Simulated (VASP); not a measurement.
Write the native input for VASP 6.6.1 that does the following.

- Task: G0W0 quasiparticle levels
- Functional: PBE
- Potentials or basis: VASP PAW PBE potentials, release 64 (Si_GW, C_GW)
- Cutoff: 500 eV
- k mesh: 2 × 2 × 2
- Occupations: gaussian, width 0.01 eV
- Spin: no spin polarisation
- Dipole correction: no
- GW scheme: G0W0
- GW iterations: 1
- Cutoff of the response function: 143.3
- Frequency points: 48
- Empty bands: 144
- Further INCAR settings: ALGO = EVGW0; EDIFF = 1e-08; NBANDS = 148

The system is SiC.

```
Si C
1.0
     0.00000    2.17900    2.17900
     2.17900    0.00000    2.17900
     2.17900    2.17900    0.00000
Si C
1 1
Direct
  0.00000 0.00000 0.00000
  0.25000 0.25000 0.25000
```

One way to write it, as run:

POSCAR

```
SiC
1.0
    0.0000000000      2.1790000000      2.1790000000
    2.1790000000      0.0000000000      2.1790000000
    2.1790000000      2.1790000000      0.0000000000
Si C
1 1
Direct
    0.0000000000      0.0000000000      0.0000000000
    0.2500000000      0.2500000000      0.2500000000
```

INCAR.step1

```
SYSTEM = SiC
ALGO     = Normal         ! electronic algorithm
EDIFF    = 1E-8           ! SCF threshold, eV
ENCUT    = 500            ! plane-wave cutoff, eV
GGA      = PE             ! functional
ISMEAR   = 0              ! smearing method
LASPH    = .True.         ! aspherical terms in the spheres
LCHARG   = .False.        ! write CHGCAR
LREAL    = .False.        ! projectors in reciprocal space
LWAVE    = .True.         ! write WAVECAR
NELM     = 80             ! most SCF steps
PREC     = Accurate       ! precision mode
SIGMA    = 0.01           ! smearing width, eV
```

INCAR.step2

```
SYSTEM = SiC
ALGO     = Exact          ! electronic algorithm
EDIFF    = 1E-8           ! SCF threshold, eV
ENCUT    = 500            ! plane-wave cutoff, eV
GGA      = PE             ! functional
ISMEAR   = 0              ! smearing method
ISTART   = 1            
LASPH    = .True.         ! aspherical terms in the spheres
LCHARG   = .False.        ! write CHGCAR
LOPTICS  = .True.         ! frequency-dependent dielectric function
LREAL    = .False.        ! projectors in reciprocal space
LWAVE    = .True.         ! write WAVECAR
NBANDS   = 148            ! bands
NELM     = 1              ! most SCF steps
PREC     = Accurate       ! precision mode
SIGMA    = 0.01           ! smearing width, eV
```

INCAR.step3

```
SYSTEM = SiC
ALGO     = EVGW0          ! electronic algorithm
EDIFF    = 1E-8           ! SCF threshold, eV
ENCUT    = 500            ! plane-wave cutoff, eV
ENCUTGW  = 143.3          ! cutoff of the response function
GGA      = PE             ! functional
ISMEAR   = 0              ! smearing method
ISTART   = 1            
LASPH    = .True.         ! aspherical terms in the spheres
LCHARG   = .False.        ! write CHGCAR
LREAL    = .False.        ! projectors in reciprocal space
LWAVE    = .False.        ! write WAVECAR
NBANDS   = 148            ! bands
NBANDSGW = 12           
NELMGW   = 1            
NOMEGA   = 48             ! frequency points
PREC     = Accurate       ! precision mode
PRECFOCK = Fast         
SIGMA    = 0.01           ! smearing width, eV
```

KPOINTS

```
k-points
0
Gamma
  2 2 2
  0 0 0
```

Potentials or basis: VASP PAW PBE potentials, release 64 (Si_GW, C_GW).

Run with:

```bash
$ cat potpaw_PBE.64/Si_GW/POTCAR potpaw_PBE.64/C_GW/POTCAR > POTCAR
$ cp INCAR.step1 INCAR
$ mpirun -np 1 vasp_std > vasp.out
$ cp INCAR.step2 INCAR
$ mpirun -np 1 vasp_std > vasp.out
$ cp INCAR.step3 INCAR
$ mpirun -np 1 vasp_std > vasp.out
```

It gave:

```yaml
Band_gap_on_the_k_mesh_mean-field_level: 0.94 eV, indirect (least direct gap 4.30 eV)
Quasiparticle_gap: 1.47 eV
Least_direct_quasiparticle_gap: 5.04 eV
```

Caveat: the k points lie up to 1.25 Å⁻¹ apart; screening cutoff and mesh are small and nothing is extrapolated, so the quasiparticle values aren't converged.

Run time: 16 s on 1 thread of Intel Xeon 8259CL (shared host), peak memory 0.16 GiB.

A closer look at the VASP input:

The output of the VASP run above holds a warning:

```
Automatic setting of frequency mesh for GW failed. Frequency mesh
properly not suitable for determining QP energies. Consider
increasing number of kpoints.
```

The frequency grid, with NOMEGA = 48 and OMEGAMAX left to VASP, is too coarse for a Kohn–Sham gap of 0.94 eV. The warning speaks of k-points, but it appears when OMEGAMAX/NOMEGA is more than about half the Kohn–Sham gap, and a denser frequency grid ends it on the same k mesh.

So the calculation was run again with these lines in the INCAR, all else as before:

```
NOMEGA = 96
OMEGAMAX = 30
```

The warning no longer appears. A third run, with NOMEGA = 192, tests whether that is enough.

|  | first run | second run | third run |
| --- | --- | --- | --- |
| quasiparticle gap (eV) | 1.47 | 1.47 | 1.51 |
| least direct quasiparticle gap (eV) | 5.04 | 5.05 | 5.07 |

Here the coarse grid did little harm: the three values of the gap lie within 0.04 eV, and those of the direct gap within 0.03 eV. That could only be known by checking. The k mesh, the bands and the response cutoff are unchanged, so this says nothing about their convergence.

All runs used VASP 6.6.1, the later ones in a build with local bug fixes that don't change this comparison. The second took 12 s on one core of an Intel Xeon Platinum 8375C, on a shared host.
